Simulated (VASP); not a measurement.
# Ti(0001) over its thickness, part 3 of 8

Aim: follow surface energy, work function and relaxation of Ti(0001) with the number of layers.

VASP 6.6.1; PBE; plane waves and PAW (Ti).

So far. Step 4 (Relaxing the slab, layers 4): The run ended after 10 ionic steps, 0.129 eV below its first step, once the forces on the free atoms met EDIFFG = -0.01. Step 5 (The vacuum level, layers 4): The vacuum level lies 4.43 eV above the Fermi level at the upper face; both faces agree, as the slab has next to no dipole.

## Step 6: Surface relaxation, layers 5

System of this step: Ti(0001). The cell holds 5 atoms: 5 Ti. Cell: a = 2.925 Å, b = 2.925 Å, c = 24.249 Å, α = 90.0°, β = 90.0°, γ = 60.0°. It derives from Ti. 5 layers of hcp Ti, cut at this functional's lattice. Vacuum lies along c.

Input file INCAR:

```
SYSTEM = Ti
PREC = Normal
ENCUT = 320
EDIFF = 1E-06
NELM = 120
ISMEAR = 1
SIGMA = 0.15
LREAL = .FALSE.
ALGO = Fast
GGA = PE
NBANDS = 16
LASPH = .TRUE.
LORBIT = 11
LWAVE = .FALSE.
LCHARG = .FALSE.
KPAR = 4
IBRION = 2
NSW = 50
ISIF = 2
EDIFFG = -0.01
POTIM = 0.4
MAXMIX = 40
```

Input file POSCAR:

```
Ti
1.0
    2.9247316052      0.0000000000      0.0000000000
    1.4623658026      2.5328918694      0.0000000000
    0.0000000000      0.0000000000     24.2490246046
Ti
5
Direct
    0.0000000000      0.0000000000      0.3092907900
    0.6666666700      0.6666666700      0.4046454000
    0.0000000000      0.0000000000      0.5000000000
    0.6666666700      0.6666666700      0.5953546000
    0.0000000000      0.0000000000      0.6907092100
```

Input file KPOINTS:

```
Automatic mesh
0
Gamma
15 15 1
0 0 0
```

PAW data sets: Ti (PBE family, release 64).

Run with:

```sh
> mpirun -np 4 vasp_std
```

The log of the run:

```text
[banner, memory and clock lines left out]
running    4 mpi-ranks, on    1 nodes
[...]
LDA part: xc-table for (Slater+PW92), standard interpolation
 POSCAR, INCAR and KPOINTS ok, starting setup
[...]
entering main loop
       N       E                     dE             d eps       ncg     rms          rms(c)
DAV:   1     0.653487823991E+02    0.65349E+02   -0.49391E+03   864   0.665E+02
DAV:   2    -0.342891654614E+02   -0.99638E+02   -0.95190E+02   952   0.174E+02
DAV:   3    -0.437741286891E+02   -0.94850E+01   -0.89934E+01  1376   0.519E+01
DAV:   4    -0.441374299841E+02   -0.36330E+00   -0.35872E+00  1280   0.126E+01
[...]
RMM:  30    -0.368857519819E+02   -0.44325E-05    0.24883E-06   573   0.373E-03    0.202E-03
RMM:  31    -0.368857494774E+02    0.25044E-05    0.24378E-05   569   0.548E-03    0.170E-03
RMM:  32    -0.368857499996E+02   -0.52224E-06    0.10934E-06   561   0.353E-03
   1 F= -.36885750E+02 E0= -.36885057E+02  d E =-.368857E+02
[... from here on, the cycles between the ionic steps are left out ...]
   2 F= -.36943295E+02 E0= -.36943394E+02  d E =-.575453E-01
   3 F= -.37006724E+02 E0= -.37007047E+02  d E =-.120974E+00
   4 F= -.37006772E+02 E0= -.37007106E+02  d E =-.121022E+00
   5 F= -.37007271E+02 E0= -.37007583E+02  d E =-.498830E-03
   6 F= -.37008540E+02 E0= -.37008795E+02  d E =-.176778E-02
   7 F= -.37010040E+02 E0= -.37010182E+02  d E =-.326783E-02
   8 F= -.37008708E+02 E0= -.37008650E+02  d E =-.193546E-02
   9 F= -.37010257E+02 E0= -.37010343E+02  d E =-.348496E-02
  10 F= -.37010259E+02 E0= -.37010338E+02  d E =-.348692E-02
  11 F= -.37010239E+02 E0= -.37010340E+02  d E =0.204108E-04
  12 F= -.37010295E+02 E0= -.37010383E+02  d E =-.360330E-04
[...]
reached required accuracy - stopping structural energy minimisation
```

Elapsed: 88 s, on 4 MPI ranks of Intel Xeon Platinum 8259CL at 2.50GHz (Skylake/Cascade Lake), shared host; peak memory 0.74 GiB.

From OUTCAR (step 6):

```text
  Total       -0.5967439     -0.5967439      0.0112003     -0.0000000      0.0000000      0.0000000
  in kB       -5.3223283     -5.3223283      0.0998951     -0.0000000      0.0000000      0.0000000
  external PRESSURE =      -3.5149205 kB  Pullay stress =       0.0000000 kB

 POSITION                                       TOTAL-FORCE (eV/Angst)
 -----------------------------------------------------------------------------------
      0.00000      0.00000      7.61712        -0.000000     -0.000000     -0.002028
      2.92473      1.68859      9.75530         0.000000      0.000000      0.000310
      0.00000      0.00000     12.12451         0.000000     -0.000000      0.000000
      2.92473      1.68859     14.49372         0.000000      0.000000     -0.000310
      0.00000      0.00000     16.63190        -0.000000      0.000000      0.002028
 -----------------------------------------------------------------------------------
    total drift:                                0.000000      0.000000      0.000000

  FREE ENERGIE OF THE ION-ELECTRON SYSTEM (eV)
  ---------------------------------------------------
  free  energy   TOTEN  =       -37.0102950584 eV

  energy  without entropy=      -37.0105577478  energy(sigma->0) =      -37.01038262

[... 1 part as in an earlier step ...]

[... 3 further parts left out ...]
[key lines of the parts left out:]
E-fermi :  -0.6952
```

Step by step:

| step | energy less that of the first step (eV) | largest force (eV/Å) |
| --- | --- | --- |
| 1 | 0.0000 | 0.6938 |
| 2 | -0.0575 | 0.5201 |
| 3 | -0.1210 | 0.0608 |
| 4 | -0.1210 | 0.0540 |
| 5 | -0.1215 | 0.0489 |
| 6 | -0.1228 | 0.0339 |
| 7 | -0.1243 | 0.0225 |
| 8 | -0.1230 | 0.0581 |
| 9 | -0.1245 | 0.0180 |
| 10 | -0.1245 | 0.0157 |
| 11 | -0.1245 | 0.0206 |
| 12 | -0.1245 | 0.0020 |

The atoms that moved most (Å):

| atom | dx | dy | dz | length |
| --- | --- | --- | --- | --- |
| Ti1 | 0.000 | 0.000 | 0.117 | 0.117 |
| Ti5 | 0.000 | 0.000 | -0.117 | 0.117 |
| Ti4 | 0.000 | 0.000 | 0.057 | 0.057 |
| Ti2 | 0.000 | 0.000 | -0.057 | 0.057 |

The relaxed structure:

```xyz
5
Lattice="2.9247 0.0000 0.0000 1.4624 2.5329 0.0000 0.0000 0.0000 24.2490" Properties=species:S:1:pos:R:3
Ti    0.0000    0.0000    7.6171
Ti    2.9247    1.6886    9.7553
Ti    0.0000    0.0000   12.1245
Ti    2.9247    1.6886   14.4937
Ti    0.0000    0.0000   16.6319
```

The run ended after 12 ionic steps, 0.125 eV below its first step, once the forces on the free atoms met EDIFFG = -0.01.

(Continued.)

[Lines on the potential files, build, host, timing and source positions are cut from VASP's logs without a mark.]

[Logs are printed without paths, hosts, clocks, repeated set-up lines and the standing remarks that a program may print on its own settings, such as how far it seeks lower states.]

[Hosts, paths, dates, database ids (printed as entryN), source tags and the programs' standing remarks are cut or masked in the printed files.]

[Runs that stopped without an error message from VASP are left out.]

[In band tables of VASP the shares of atoms and orbitals are scaled to a sum of 1 inside the atoms' spheres.]
